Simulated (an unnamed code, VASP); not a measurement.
# Cross-check of Zr16N16O (O on ZrN(001)) between VASP and the unnamed code, part 2 of 2

Wanted: the spread between two codes on one cell, functional and k mesh. The cell is taken from a series of runs on this material, whose earlier steps may have relaxed, scaled, displaced or heated it; both programs get it as it stands.

VASP 6.6.1 and the unnamed code.

So far: Set-up; the unnamed code: single point, PBEsol.

## 3. VASP: single point, PBEsol

Level of this step: PBEsol; plane waves and PAW (Zr_sv, N, O) (VASP).

The same cell, functional, mesh and smearing now go to VASP, with its own data sets and cutoff.

Lines of VASP's logs that name or quote its potential files are left out.

Contents of INCAR:

```
SYSTEM = Zr16N16O
PREC = Accurate
ENCUT = 520
EDIFF = 1E-06
NELM = 100
ISMEAR = 1
SIGMA = 0.1
LREAL = Auto
ALGO = Fast
GGA = PS
NBANDS = 168
LASPH = .TRUE.
LORBIT = 11
LWAVE = .FALSE.
LCHARG = .FALSE.
NCORE = 8
ISIF = 0
LDIPOL = .TRUE.
IDIPOL = 3
DIPOL = 0.5 0.5 0.472
LVHAR = .TRUE.
```

Contents of POSCAR:

```
Zr16N16O
1.0
    6.4488138400      0.0000000000      0.0000000000
    0.0000000000      6.4488138400      0.0000000000
    0.0000000000      0.0000000000     24.5400000000
Zr N O
16 16 1
Direct
    0.0000000000      0.0000000000      0.3259983700
    0.0000000000      0.5000000000      0.3259983700
    0.5000000000      0.0000000000      0.3259983700
    0.5000000000      0.5000000000      0.3259983700
    0.2500000000      0.2500000000      0.4189079000
    0.2500000000      0.7500000000      0.4189079000
    0.7500000000      0.2500000000      0.4189079000
    0.7500000000      0.7500000000      0.4189079000
    0.0058427800      0.0058427800      0.5116248100
    0.0058427800      0.4941572200      0.5116248100
    0.4941572200      0.0058427800      0.5116248100
    0.4941572200      0.4941572200      0.5116248100
    0.2500000000      0.2500000000      0.6230391700
    0.2500000000      0.7500000000      0.6006334400
    0.7500000000      0.2500000000      0.6006334400
    0.7500000000      0.7500000000      0.6012455400
    0.2500000000      0.2500000000      0.3259983700
    0.2500000000      0.7500000000      0.3259983700
    0.7500000000      0.2500000000      0.3259983700
    0.7500000000      0.7500000000      0.3259983700
    0.0000000000      0.0000000000      0.4189079000
    0.0000000000      0.5000000000      0.4189079000
    0.5000000000      0.0000000000      0.4189079000
    0.5000000000      0.5000000000      0.4189079000
    0.2500000000      0.2500000000      0.5118064700
    0.2500000000      0.7500000000      0.5125313600
    0.7500000000      0.2500000000      0.5125313600
    0.7500000000      0.7500000000      0.5151180900
    0.9960005200      0.9960005200      0.6039158500
    0.9960005200      0.5039994800      0.6039158500
    0.5039994800      0.9960005200      0.6039158500
    0.5039994800      0.5039994800      0.6039158500
    0.2500000000      0.2500000000      0.6955309700
```

Contents of KPOINTS:

```
Automatic mesh
0
Gamma
4 4 1
0 0 0
```

PAW data sets: Zr_sv, N and O (PBE family, release 64).

On the command line:

```sh
$ mpirun -np 8 vasp_std
```

Numbers of over 12 decimals in the logs are rounded to 6 here.

Log:

```text
[banner, memory and clock lines left out]
running    8 mpi-ranks, on    1 nodes
[...]
|                                                                             |
|           W    W    AA    RRRRR   N    N  II  N    N   GGGG   !!!           |
|           W    W   A  A   R    R  NN   N  II  NN   N  G    G  !!!           |
|           W    W  A    A  R    R  N N  N  II  N N  N  G       !!!           |
|           W WW W  AAAAAA  RRRRR   N  N N  II  N  N N  G  GGG   !            |
|           WW  WW  A    A  R   R   N   NN  II  N   NN  G    G                |
|           W    W  A    A  R    R  N    N  II  N    N   GGGG   !!!           |
|                                                                             |
|     For optimal performance we recommend to set                             |
|       NCORE = 2 up to number-of-cores-per-socket                            |
|     NCORE specifies how many cores store one orbital (NPAR=cpu/NCORE).      |
|     This setting can greatly improve the performance of VASP for DFT.       |
[...]
num prob  num prob  num prob  num prob  num prob  num prob  num prob  num prob  num prob  num prob  num prob  num prob  num prob RMM:  33    -0.343601707143E+03   -0.28335E-05   -0.10827E-05  2360   0.551E-03    0.649E-04
 num prob WARNING in EDDRMM: call to ZHEGV failed, returncode =   8  4     80
 num prob  num prob  num prob  num prob  num prob  num prob WARNING in EDDRMM: call to ZHEGV failed, returncode =   8  4     72
 num prob  num prob  num prob  num prob  num prob  num prob RMM:  34    -0.343601708957E+03   -0.18146E-05   -0.66253E-06  2192   0.463E-03    0.798E-04
 num prob  num prob  num prob  num prob  num prob  num prob WARNING in EDDRMM: call to ZHEGV failed, returncode =   6  3     71
 num prob  num prob  num prob  num prob  num prob  num prob  num prob  num prob RMM:  35    -0.343601710201E+03   -0.12437E-05   -0.48761E-06  2081   0.404E-03    0.493E-04
 num prob  num prob  num prob  num prob  num prob WARNING in EDDRMM: call to ZHEGV failed, returncode =   8  4     18
 num prob  num prob  num prob  num prob  num prob  num prob  num prob  num prob  num prob RMM:  36    -0.343601710667E+03   -0.46598E-06   -0.33320E-06  1990   0.353E-03
   1 F= -.34360171E+03 E0= -.34359905E+03  d E =-.799424E-02
```

OUTCAR, selected parts (step 3):

```text
 POSITION                                       TOTAL-FORCE (eV/Angst)
 -----------------------------------------------------------------------------------
      0.00000      0.00000      8.00000         0.119549      0.119549      1.663061
      0.00000      3.22441      8.00000         0.119549     -0.119549      1.663061
      3.22441      0.00000      8.00000        -0.119549      0.119549      1.663061
      3.22441      3.22441      8.00000        -0.119549     -0.119549      1.663061
      1.61220      1.61220     10.28000        -0.000000      0.000000     -0.966007
      1.61220      4.83661     10.28000        -0.000000      0.000000      0.642923
      4.83661      1.61220     10.28000        -0.000000      0.000000      0.642923
      4.83661      4.83661     10.28000        -0.000000      0.000000     -0.139809
      0.03768      0.03768     12.55527         0.004256      0.004256     -0.014333
      0.03768      3.18673     12.55527         0.004256     -0.004256     -0.014333
      3.18673      0.03768     12.55527        -0.004256      0.004256     -0.014333
      3.18673      3.18673     12.55527        -0.004256     -0.004256     -0.014333
      1.61220      1.61220     15.28938        -0.000000      0.000000     -0.035648
      1.61220      4.83661     14.73954        -0.000000      0.000000      0.004529
[...]
-----------------------------------------------------------------------------------
    total drift:                                0.000000      0.000000     -0.004441

  FREE ENERGIE OF THE ION-ELECTRON SYSTEM (eV)
  ---------------------------------------------------
  free  energy   TOTEN  =      -343.6017106670 eV

  energy  without entropy=     -343.5937164258  energy(sigma->0) =     -343.59904592

[... 3 further parts left out ...]
[key lines of the parts left out:]
E-fermi :   2.2351
```

## 4. Comparison

Known differences besides the potentials themselves: the cutoff is 420 eV in the unnamed code and 520 eV in VASP (PREC = Accurate, projectors in real space); the unnamed code makes its cores anew for this functional, VASP keeps those of its PBE data sets. Total energies have different zeros and are not compared.

Compared:

```csv
quantity,unnamed code,VASP,difference
"work function, lower of the two faces (eV)",2.44,2.44,0.00
"work function, higher of the two faces (eV)",5.17,5.18,-0.01
```

Forces on 10 of the 33 atoms, those with the largest forces and the largest differences (eV/Å; atoms numbered as in POSCAR):

```
atom        unnamed x, y, z           VASP x, y, z
 Zr1    0.119, 0.119, 1.683    0.120, 0.120, 1.663
 Zr2   0.119, -0.119, 1.683   0.120, -0.120, 1.663
 Zr3   -0.119, 0.119, 1.683   -0.120, 0.120, 1.663
 Zr4  -0.119, -0.119, 1.683  -0.120, -0.120, 1.663
 Zr5   0.000, 0.000, -0.964   0.000, 0.000, -0.966
Zr13    0.000, 0.000, 0.243   0.000, 0.000, -0.036
Zr16   0.000, 0.000, -0.011    0.000, 0.000, 0.019
 N17   0.000, 0.000, -1.264   0.000, 0.000, -1.275
 N20   0.000, 0.000, -1.012   0.000, 0.000, -1.024
 O33   0.000, 0.000, -0.229    0.000, 0.000, 0.066
```

The forces differ by 41 meV/Å r.m.s., which is 9.4 % of the r.m.s. force of 0.44 eV/Å (both taken over all components).

## 5. Further runs

Further runs change the set-up of one program: the unnamed code's method, potentials or start, or VASP's data sets, cutoff or form of LDA. The table gives the unnamed code less VASP for each quantity, since a change that brings one quantity closer may part another.

| run | r.m.s. force difference (meV/Å) | work function, lower of the two faces (eV) | work function, higher of the two faces (eV) |
| --- | --- | --- | --- |
| as above | 41 | 8.9e-4 | -0.011 |
| VASP with the data sets Zr_sv_GW, N_GW and O_GW and a cutoff of 680 eV | 7.2 | 0.0019 | -0.011 |
| VASP with the data sets Zr_sv, N_h and O_h and a cutoff of 1230 eV | 39 | 1.9e-4 | -0.0017 |

## 6. Outcome

* r.m.s. force difference (single point, PBEsol): 9.4 % of the r.m.s. force

In words: The r.m.s. force difference is 9.4 % of the r.m.s. force (single point, PBEsol), beyond the 3 % picked in this series as the mark of a large difference. Single point, PBEsol, VASP with the data sets Zr_sv_GW, N_GW and O_GW and a cutoff of 680 eV: r.m.s. force difference goes from 41 to 7.2 meV/Å; the difference in work function, lower of the two faces goes from 8.9e-4 to 0.0019 eV. Single point, PBEsol, VASP with the data sets Zr_sv, N_h and O_h and a cutoff of 1230 eV: the difference in work function, lower of the two faces goes from 8.9e-4 to 1.9e-4 eV; the difference in work function, higher of the two faces goes from -0.011 to -0.0017 eV. Such differences can come from data sets, numerical settings and the points named under the comparisons, not from the functional's error against experiment.

## A fault in the set-up: projectors in real space

The input of VASP's single point of Zr16N16O at PBEsol with ENCUT = 1230 has LREAL = Auto at a cutoff of 1230 eV. Projectors in real space are an approximation, made from tables in the data sets that end at a certain wave vector. This cutoff goes past that end. A repeat of the run shows the one line in which VASP says so:

```text
WARNING: PSMAXN for non-local potential too small
```

The rerun applies the projectors in reciprocal space. Changes to INCAR:

```diff
-LREAL = Auto
+LREAL = .FALSE.
+KPAR = 2
```

KPAR shares the k points among the ranks. Before and after:

| run | LREAL | largest force (eV/Å) | work function, upper face (eV) | work function, lower face (eV) |
| --- | --- | --- | --- | --- |
| first run | Auto | 1.617 | 5.174 | 2.438 |
| rerun | off | 1.676 | 5.175 | 2.438 |

The rerun's log has the line on PSMAXN too, since the cutoff is the same. The first run was on 8 MPI ranks of AMD EPYC 7R43 (Zen 3), shared host. The rerun used another build of VASP 6.6.1, on 16 MPI ranks of AMD EPYC (Zen 3) in a virtual machine, shared host.

The largest force goes from 1.617 to 1.676 eV/Å (+3.7 %). Single force components change by up to 0.125 eV/Å. The new values replace the first ones. The other numbers above are still those of the first settings.

Beside the unnamed code, whose run is unchanged (differences are the unnamed code less VASP):

| quantity | unnamed code | VASP, first | VASP, rerun | difference, first | difference, rerun |
| --- | --- | --- | --- | --- | --- |
| work function, upper face (eV) | 5.172 | 5.174 | 5.175 | -0.002 | -0.003 |
| work function, lower face (eV) | 2.438 | 2.438 | 2.438 | 0.000 | 0.000 |

The r.m.s. difference from the unnamed code's forces goes from 39 to 26 meV/Å.

[Lines on the potential files, build, host, timing and source positions are cut from VASP's logs without a mark.]

[Logs are printed without paths, hosts, clocks, repeated set-up lines and the standing remarks that a program may print on its own settings, such as how far it seeks lower states.]

[Hosts, paths, dates, database ids (printed as entryN), source tags and the programs' standing remarks are cut or masked in the printed files.]
